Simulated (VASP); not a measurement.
**NdSbTe: magnetic moments, functional by functional**

How much do the magnetic moments of NdSbTe depend on the functional? The starting structure is a computed structure from the Materials Project. The reference starts from antiferromagnetic moments, in one pattern that fits into this cell.

Method: Kohn-Sham DFT with plane waves and PAW; PBEsol, LDA, PBE, r2SCAN and PBEsol + spin-orbit coupling, in VASP 6.6.1.

## Step 1: Starting point

The structure is tetragonal, space group P4/nmm (No. 129). Conventional cell: a = 4.343 Å, b = 4.343 Å, c = 9.599 Å, α = 90.00°, β = 90.00°, γ = 90.00°. Nd has 5 Te at 3.22 to 3.36 Å and 4 Sb at 3.42 Å nearest. Nearest to Te lie 5 Nd at 3.22 to 3.36 Å. Nearest to Sb lie 4 Sb at 3.07 Å and 4 Nd at 3.42 Å. Farther neighbours and most contacts between anions are not listed.

## Step 2: Run with PBEsol

PBEsol restores the gradient expansion of exchange and is tuned for the cells of solids.

The input, INCAR:

```
SYSTEM = NdSbTe
PREC = Accurate
ENCUT = 410
EDIFF = 1E-06
NELM = 150
ISMEAR = 1
SIGMA = 0.15
LREAL = .FALSE.
ALGO = Normal
GGA = PS
NBANDS = 34
ISPIN = 2
MAGMOM = 3 -3 0 0 0 0
LMAXMIX = 6
AMIX = 0.2
BMIX = 1E-04
AMIX_MAG = 0.8
BMIX_MAG = 1E-04
LORBIT = 11
LWAVE = .FALSE.
LCHARG = .FALSE.
KPAR = 4
```

The input, POSCAR:

```
NdSbTe
1.0
    4.3425607900      0.0000000000      0.0000000000
    0.0000000000      4.3425607900      0.0000000000
    0.0000000000      0.0000000000      9.5987662200
Nd Te Sb
2 2 2
Direct
    0.5000000000      0.0000000000      0.2747212500
    0.0000000000      0.5000000000      0.7252787500
    0.5000000000      0.0000000000      0.6246897300
    0.0000000000      0.5000000000      0.3753102700
    0.5000000000      0.5000000000      0.0000000000
    0.0000000000      0.0000000000      0.0000000000
```

The input, KPOINTS:

```
Automatic mesh
0
Gamma
8 8 4
0 0 0
```

The projector-augmented-wave data sets are Nd, Te and Sb (PBE family, release 64).

The run is started by

```bash
> mpirun -np 4 vasp_std
```

What it wrote:

```text
[banner, memory and clock lines left out]
running    4 mpi-ranks, on    1 nodes
 distrk:  each k-point on    1 cores,    4 groups
 distr:  one band on    1 cores,    1 groups

 POSCAR found type information on POSCAR NdTeSb
 POSCAR found :  3 types and       6 ions
|                                                                             |
|               ----> ADVICE to this user running VASP <----                  |
|                                                                             |
|     You enforced a specific xc type in the INCAR file but a different       |
|     [... a line on the potential file left out ...]
|     I HOPE YOU KNOW WHAT YOU ARE DOING!                                     |
|                                                                             |

 LDA part: xc-table for (Slater+PW92), standard interpolation
 POSCAR, INCAR and KPOINTS ok, starting setup
 FFT: planning ... GRIDC
 FFT: planning ... GRID_SOFT
 FFT: planning ... GRID
 WAVECAR not read
 entering main loop
       N       E                     dE             d eps       ncg     rms          rms(c)
DAV:   1     0.525358778295E+03    0.52536E+03   -0.14618E+04  6344   0.217E+03
DAV:   2     0.805098055310E+02   -0.44485E+03   -0.43047E+03  7978   0.402E+02
DAV:   3    -0.207664618458E+02   -0.10128E+03   -0.95524E+02 10488   0.237E+02
DAV:   4    -0.343454827518E+02   -0.13579E+02   -0.12838E+02 11868   0.100E+02
DAV:   5    -0.358664451867E+02   -0.15210E+01   -0.14539E+01 11622   0.254E+01    0.410E+01
DAV:   6    -0.438417213194E+02   -0.79753E+01   -0.40374E+01 11918   0.735E+01    0.697E+01
DAV:   7    -0.359648023813E+02    0.78769E+01   -0.12921E+01 11516   0.769E+01    0.376E+01
DAV:   8    -0.362970316652E+02   -0.33223E+00   -0.37224E+00 12078   0.137E+01    0.275E+01
DAV:   9    -0.365101196747E+02   -0.21309E+00   -0.13945E+00 11624   0.109E+01    0.157E+01
DAV:  10    -0.366687484705E+02   -0.15863E+00   -0.36774E-01 11790   0.596E+00    0.108E+01
DAV:  11    -0.365665772862E+02    0.10217E+00   -0.21277E-01 11944   0.528E+00    0.605E+00
DAV:  12    -0.365115793445E+02    0.54998E-01   -0.68296E-02 12204   0.364E+00    0.489E+00
DAV:  13    -0.364870129042E+02    0.24566E-01   -0.14575E-02 12192   0.178E+00    0.337E+00
DAV:  14    -0.364589413929E+02    0.28072E-01   -0.49884E-02 11974   0.340E+00    0.214E+00
[...]
DAV:  18    -0.364525036707E+02    0.37103E-03   -0.21080E-03 12192   0.600E-01    0.346E-01
DAV:  19    -0.364527364638E+02   -0.23279E-03   -0.49367E-04 10862   0.414E-01    0.757E-02
DAV:  20    -0.364528858051E+02   -0.14934E-03   -0.22776E-04 12128   0.256E-01    0.129E-01
DAV:  21    -0.364528449018E+02    0.40903E-04   -0.57737E-05 10160   0.979E-02    0.112E-01
DAV:  22    -0.364528153454E+02    0.29556E-04   -0.32545E-05 11404   0.113E-01    0.553E-02
DAV:  23    -0.364528067367E+02    0.86087E-05   -0.11990E-05  9716   0.544E-02    0.346E-02
DAV:  24    -0.364528042015E+02    0.25352E-05   -0.12657E-06  5668   0.338E-02    0.146E-02
DAV:  25    -0.364528037411E+02    0.46033E-06   -0.88798E-07  5446   0.188E-02
   1 F= -.36452804E+02 E0= -.36477536E+02  d E =0.741966E-01  mag=    -0.0000
```

The job ended after 2.8 min (4 MPI ranks of Intel Xeon Platinum 8488C (Sapphire Rapids), shared host; peak memory 2 GiB; 11 min of CPU time).

Lines that name or quote the potential files are left out of all logs, and their timing lines are given in words.

OUTCAR, selected parts (step 2):

```text
ion  position               nearest neighbor table
   1  0.500  0.000  0.275-   4 3.22   4 3.22   4 3.22   4 3.22   3 3.36   5 3.42   6 3.42   6 3.42
                             5 3.42
   2  0.000  0.500  0.725-   3 3.22   3 3.22   3 3.22   3 3.22   4 3.36   6 3.42   6 3.42   5 3.42
                             5 3.42
   3  0.500  0.000  0.625-   2 3.22   2 3.22   2 3.22   2 3.22   1 3.36
   4  0.000  0.500  0.375-   1 3.22   1 3.22   1 3.22   1 3.22   2 3.36
   5  0.500  0.500  0.000-   6 3.07   6 3.07   6 3.07   6 3.07   2 3.42   2 3.42   1 3.42   1 3.42

  LATTYP: Found a simple tetragonal cell.
 ALAT       =     4.3425607900
 C/A-ratio  =     2.2103930570

 Subroutine GETGRP returns: Found 16 space group operations
 (whereof  8 operations were pure point group operations)

The static configuration has the point symmetry D_2d.
 The point group associated with its full space group is D_4h.

 Found     45 irreducible k-points:

   k-points           NKPTS =     45   k-points in BZ     NKDIM =     45   number of bands    NBANDS=     34

   dimension x,y,z NGX =    30 NGY =   30 NGZ =   64
   dimension x,y,z NGXF=    60 NGYF=   60 NGZF=  128

   ENCUT  =  410.0 eV  30.13 Ry    5.49 a.u.   7.17  7.17 15.85*2*pi/ulx,y,z

   NELECT =      50.0000    total number of electrons

 k-points in reciprocal lattice and weights: Automatic mesh
   0.00000000  0.00000000  0.00000000       0.004
   0.12500000  0.00000000  0.00000000       0.016
   0.25000000  0.00000000  0.00000000       0.016
   0.37500000  0.00000000  0.00000000       0.016
   0.50000000  0.00000000  0.00000000       0.008
   0.12500000  0.12500000  0.00000000       0.016
   0.25000000  0.12500000  0.00000000       0.031
   0.37500000  0.12500000  0.00000000       0.031
   0.50000000  0.12500000  0.00000000       0.016
[...]
0.50000000  0.37500000  0.50000000       0.016
   0.50000000  0.50000000  0.50000000       0.004

 average (electrostatic) potential at core
       1 -55.0367       2 -55.0367       3 -87.3807       4 -87.3807       5 -86.0869
       6 -86.0869

 E-fermi :   5.9615

 spin component 1
 k-point     1 :       0.0000    0.0000    0.0000
  band No.  band energies     occupation
    ...
     21       5.5052      1.00007
     22       5.7319      1.02625
     23       5.8358      0.99919
     24       5.8358      0.99919
     25       5.8906      0.85459
     26       6.2114     -0.02006
     27       6.2368     -0.01311
     28       6.4365     -0.00004
     29       6.4365     -0.00004
     30       6.7898     -0.00000
    ...

 k-point     2 :       0.1250    0.0000    0.0000
  band No.  band energies     occupation
    ...
     21       5.6235      1.00324
     22       5.7438      1.02976
     23       5.7710      1.03516
     24       5.8289      1.00860
     25       5.9371      0.63600
     26       6.1406     -0.03530
     27       6.2637     -0.00763
     28       6.3336     -0.00126
     29       6.5304     -0.00000
     30       7.1427     -0.00000
    ...

 k-point     3 :       0.2500    0.0000    0.0000
  band No.  band energies     occupation
    ...
     21       5.5304      1.00019
     22       5.6852      1.01287
     23       5.7613      1.03385
     24       5.8045      1.02933
     25       5.8593      0.95322
     26       6.0857      0.00318
     27       6.2059     -0.02173
     28       6.3144     -0.00218
     29       6.5380     -0.00000
     30       7.6433     -0.00000
    ...

 k-point     4 :       0.3750    0.0000    0.0000
  band No.  band energies     occupation
    ...
     21       5.2313      1.00000
     22       5.4231      1.00000
     23       5.7326      1.02647
     24       5.7411      1.02898
     25       5.7943      1.03331
     26       6.0848      0.00457
     27       6.1411     -0.03534
     28       6.3008     -0.00314
     29       6.4475     -0.00002
     30       6.6097     -0.00000
    ...

 k-point     5 :       0.5000    0.0000    0.0000
  band No.  band energies     occupation
    ...
     22       5.3010      1.00000
     23       5.7023      1.01735
     24       5.7852      1.03506
     25       5.8445      0.98470
     26       5.9360      0.64185
     27       6.0157      0.21541
     28       6.1548     -0.03489
     29       6.2327     -0.01414
     30       6.3908     -0.00020
     31       6.5672     -0.00000
    ...

 k-point     6 :       0.1250    0.1250    0.0000
  band No.  band energies     occupation
    ...
     21       5.6857      1.01298
     22       5.7341      1.02692
     23       5.7690      1.03497
     24       5.8013      1.03083
     25       5.9196      0.72665
     26       6.0957     -0.01040
     27       6.1843     -0.02832
     28       6.4368     -0.00004
     29       6.5436     -0.00000
     30       7.3896     -0.00000
    ...

  Total       -3.1087213     -3.1087213     -4.1981475      0.0000000      0.0000000      0.0000000
  in kB      -27.5159896    -27.5159896    -37.1587458      0.0000000      0.0000000      0.0000000
  external PRESSURE =     -30.7302417 kB  Pullay stress =       0.0000000 kB

  energy-cutoff  :      410.00
  volume of cell :      181.01
      direct lattice vectors                 reciprocal lattice vectors
     4.342560790  0.000000000  0.000000000     0.230278872  0.000000000  0.000000000
     0.000000000  4.342560790  0.000000000     0.000000000  0.230278872  0.000000000
     0.000000000  0.000000000  9.598766220     0.000000000  0.000000000  0.104180056

 POSITION                                       TOTAL-FORCE (eV/Angst)
 -----------------------------------------------------------------------------------
      2.17128      0.00000      2.63699        -0.000000      0.000000      0.184033
      0.00000      2.17128      6.96178        -0.000000      0.000000     -0.184033
      2.17128      0.00000      5.99625         0.000000      0.000000      0.209013
      0.00000      2.17128      3.60252         0.000000      0.000000     -0.209013
      2.17128      2.17128      0.00000         0.000000     -0.000000      0.000000
      0.00000      0.00000      0.00000         0.000000      0.000000      0.000000
 -----------------------------------------------------------------------------------
    total drift:                                0.000000      0.000000      0.000000

  FREE ENERGIE OF THE ION-ELECTRON SYSTEM (eV)
  ---------------------------------------------------
  free  energy   TOTEN  =       -36.4528037411 eV

  energy  without entropy=      -36.5270003253  energy(sigma->0) =      -36.47753594

 total charge
# of ion       s       p       d       f       tot
--------------------------------------------------
    1        1.964   5.392   0.458   3.232  11.047
    2        1.964   5.392   0.458   3.232  11.047
    3        1.355   2.061   0.018   0.000   3.434
    4        1.355   2.061   0.018   0.000   3.434
    5        1.179   1.209   0.031   0.000   2.419
    6        1.179   1.209   0.031   0.000   2.419
--------------------------------------------------
tot          8.998  17.323   1.014   6.463  33.799

 magnetization (x)
# of ion       s       p       d       f       tot
--------------------------------------------------
    1       -0.012  -0.117   0.046   3.119   3.036
    2        0.012   0.117  -0.046  -3.119  -3.036
    3        0.002   0.045  -0.002   0.000   0.045
    4       -0.002  -0.045   0.002   0.000  -0.045
    5        0.000   0.000   0.000   0.000   0.000
    6        0.000   0.000   0.000   0.000   0.000
--------------------------------------------------
tot          0.000   0.000   0.000   0.000   0.000

[... 1 further part left out ...]
```

Without U or exact exchange the f electrons of Nd come out too delocalised, which can shrink the cell and pin f bands at the Fermi level. The PAW data sets were made with PBE, which is usual practice but a small mismatch for other functionals. At this level the cell is under a tension of 3.1 GPa, so at these settings it is away from equilibrium.

PBEsol: the moments inside the Nd spheres have a mean size of 3.04 μB, and the cell carries 0.00 μB, with no gap.

## Step 3: Run with LDA

LDA, the lowest rung, knows the local density alone.

INCAR, as its differences from that of step 2:

```diff
@@ -9,3 +9,3 @@
 ALGO = Normal
-GGA = PS
+GGA = CA
 NBANDS = 34
```

POSCAR is that of step 2.

KPOINTS is that of step 2.

The run is started by

```bash
> mpirun -np 4 vasp_std
```

What it wrote:

```text
[banner, memory and clock lines left out]
running    4 mpi-ranks, on    1 nodes
[...]
[... a notice as in an earlier step ...]

 LDA part: xc-table for (Slater(with rela. corr.)+CA(PZ))
 , standard interpolation
 POSCAR, INCAR and KPOINTS ok, starting setup
[...]
entering main loop
       N       E                     dE             d eps       ncg     rms          rms(c)
DAV:   1     0.522427764250E+03    0.52243E+03   -0.14631E+04  6344   0.218E+03
DAV:   2     0.782279237587E+02   -0.44420E+03   -0.42980E+03  7948   0.401E+02
DAV:   3    -0.225642943273E+02   -0.10079E+03   -0.94948E+02 10586   0.237E+02
DAV:   4    -0.359752461832E+02   -0.13411E+02   -0.12696E+02 11876   0.989E+01
[...]
DAV:  23    -0.376468882282E+02    0.34281E-05   -0.61040E-06  8398   0.229E-02    0.510E-02
DAV:  24    -0.376468802990E+02    0.79292E-05   -0.86676E-06  8078   0.630E-02    0.138E-02
DAV:  25    -0.376468797233E+02    0.57570E-06   -0.12568E-06  5430   0.238E-02
   1 F= -.37646880E+02 E0= -.37663388E+02  d E =0.495244E-01  mag=     0.0000
```

The job ended after 2.8 min (4 MPI ranks; peak memory 1.8 GiB).

Parts of OUTCAR (step 3):

```text
  Total       -4.6876695     -4.6876695     -5.6855513      0.0000000      0.0000000     -0.0000000
  in kB      -41.4916153    -41.4916153    -50.3240909      0.0000000      0.0000000     -0.0000000
  external PRESSURE =     -44.4357739 kB  Pullay stress =       0.0000000 kB

 POSITION                                       TOTAL-FORCE (eV/Angst)
 -----------------------------------------------------------------------------------
      2.17128      0.00000      2.63699         0.000000      0.000000      0.177585
      0.00000      2.17128      6.96178        -0.000000      0.000000     -0.177585
      2.17128      0.00000      5.99625         0.000000     -0.000000      0.234514
      0.00000      2.17128      3.60252         0.000000      0.000000     -0.234514
      2.17128      2.17128      0.00000         0.000000     -0.000000      0.000000
      0.00000      0.00000      0.00000         0.000000      0.000000      0.000000
 -----------------------------------------------------------------------------------
    total drift:                                0.000000      0.000000      0.000000

  FREE ENERGIE OF THE ION-ELECTRON SYSTEM (eV)
  ---------------------------------------------------
  free  energy   TOTEN  =       -37.6468797233 eV

  energy  without entropy=      -37.6964040997  energy(sigma->0) =      -37.66338785

 magnetization (x)
# of ion       s       p       d       f       tot
--------------------------------------------------
    1       -0.006  -0.110   0.040   3.124   3.048
    2        0.006   0.110  -0.040  -3.124  -3.048
    3        0.001   0.043  -0.002   0.000   0.043
    4       -0.001  -0.043   0.002   0.000  -0.043
    5        0.000   0.000   0.000   0.000   0.000
    6        0.000   0.000   0.000   0.000   0.000
--------------------------------------------------
tot          0.000   0.000   0.000   0.000   0.000

[... 2 parts as in an earlier step ...]

[... 1 further part left out ...]
[key lines of the parts left out:]
E-fermi :   5.8435
```

LDA: the moments inside the Nd spheres have a mean size of 3.05 μB, and the cell carries 0.00 μB, with a gap of 0.04 eV on the mesh.

## Step 4: Run with PBE

PBE, the usual starting point, adds the gradient of the density.

INCAR, as its differences from that of step 3:

```diff
@@ -9,3 +9,3 @@
 ALGO = Normal
-GGA = CA
+GGA = PE
 NBANDS = 34
```

POSCAR is that of step 3.

KPOINTS is that of step 3.

The run is started by

```bash
> mpirun -np 4 vasp_std
```

What it wrote:

```text
[banner, memory and clock lines left out]
running    4 mpi-ranks, on    1 nodes
[...]
LDA part: xc-table for (Slater+PW92), standard interpolation
 POSCAR, INCAR and KPOINTS ok, starting setup
[...]
entering main loop
       N       E                     dE             d eps       ncg     rms          rms(c)
DAV:   1     0.528349638364E+03    0.52835E+03   -0.14635E+04  6344   0.218E+03
DAV:   2     0.832543708688E+02   -0.44510E+03   -0.43064E+03  7952   0.401E+02
DAV:   3    -0.181753472908E+02   -0.10143E+03   -0.95540E+02 10542   0.238E+02
DAV:   4    -0.315322493362E+02   -0.13357E+02   -0.12600E+02 11814   0.994E+01
[...]
DAV:  23    -0.340095653611E+02    0.50565E-05   -0.14177E-05 10352   0.690E-02    0.139E-02
DAV:  24    -0.340095666222E+02   -0.12611E-05   -0.12372E-06  5896   0.222E-02    0.107E-02
DAV:  25    -0.340095670515E+02   -0.42930E-06   -0.52731E-07  5296   0.165E-02
   1 F= -.34009567E+02 E0= -.34030887E+02  d E =0.639591E-01  mag=    -0.0000
```

Run time: 3.2 min. Hardware: 4 MPI ranks; peak memory 2 GiB.

Parts of OUTCAR (step 4):

```text
  Total        0.2435484      0.2435484     -1.0873849      0.0000000      0.0000000      0.0000000
  in kB        2.1557011      2.1557011     -9.6246879      0.0000000      0.0000000      0.0000000
  external PRESSURE =      -1.7710952 kB  Pullay stress =       0.0000000 kB

 POSITION                                       TOTAL-FORCE (eV/Angst)
 -----------------------------------------------------------------------------------
      2.17128      0.00000      2.63699        -0.000000     -0.000000      0.203688
      0.00000      2.17128      6.96178         0.000000     -0.000000     -0.203688
      2.17128      0.00000      5.99625        -0.000000      0.000000      0.195922
      0.00000      2.17128      3.60252        -0.000000     -0.000000     -0.195922
      2.17128      2.17128      0.00000        -0.000000     -0.000000      0.000000
      0.00000      0.00000      0.00000        -0.000000     -0.000000      0.000000
 -----------------------------------------------------------------------------------
    total drift:                                0.000000      0.000000      0.000000

  FREE ENERGIE OF THE ION-ELECTRON SYSTEM (eV)
  ---------------------------------------------------
  free  energy   TOTEN  =       -34.0095670515 eV

  energy  without entropy=      -34.0735261075  energy(sigma->0) =      -34.03088674

 magnetization (x)
# of ion       s       p       d       f       tot
--------------------------------------------------
    1       -0.015  -0.118   0.047   3.124   3.037
    2        0.015   0.118  -0.047  -3.124  -3.037
    3        0.002   0.045  -0.002   0.000   0.045
    4       -0.002  -0.045   0.002   0.000  -0.045
    5        0.000   0.000   0.000   0.000   0.000
    6        0.000   0.000   0.000   0.000   0.000
--------------------------------------------------
tot          0.000   0.000   0.000   0.000   0.000

[... 2 parts as in an earlier step ...]

[... 1 further part left out ...]
[key lines of the parts left out:]
E-fermi :   6.0913
```

PBE: the moments inside the Nd spheres have a mean size of 3.04 μB, and the cell carries 0.00 μB, with no gap.

(Continued in part 2 of 2.)

[Lines on the potential files, build, host, timing and source positions are cut from VASP's logs without a mark.]

[Logs are printed without paths, hosts, clocks, repeated set-up lines and the standing remarks that a program may print on its own settings, such as how far it seeks lower states.]

[Hosts, paths, dates, database ids (printed as entryN), source tags and the programs' standing remarks are cut or masked in the printed files.]
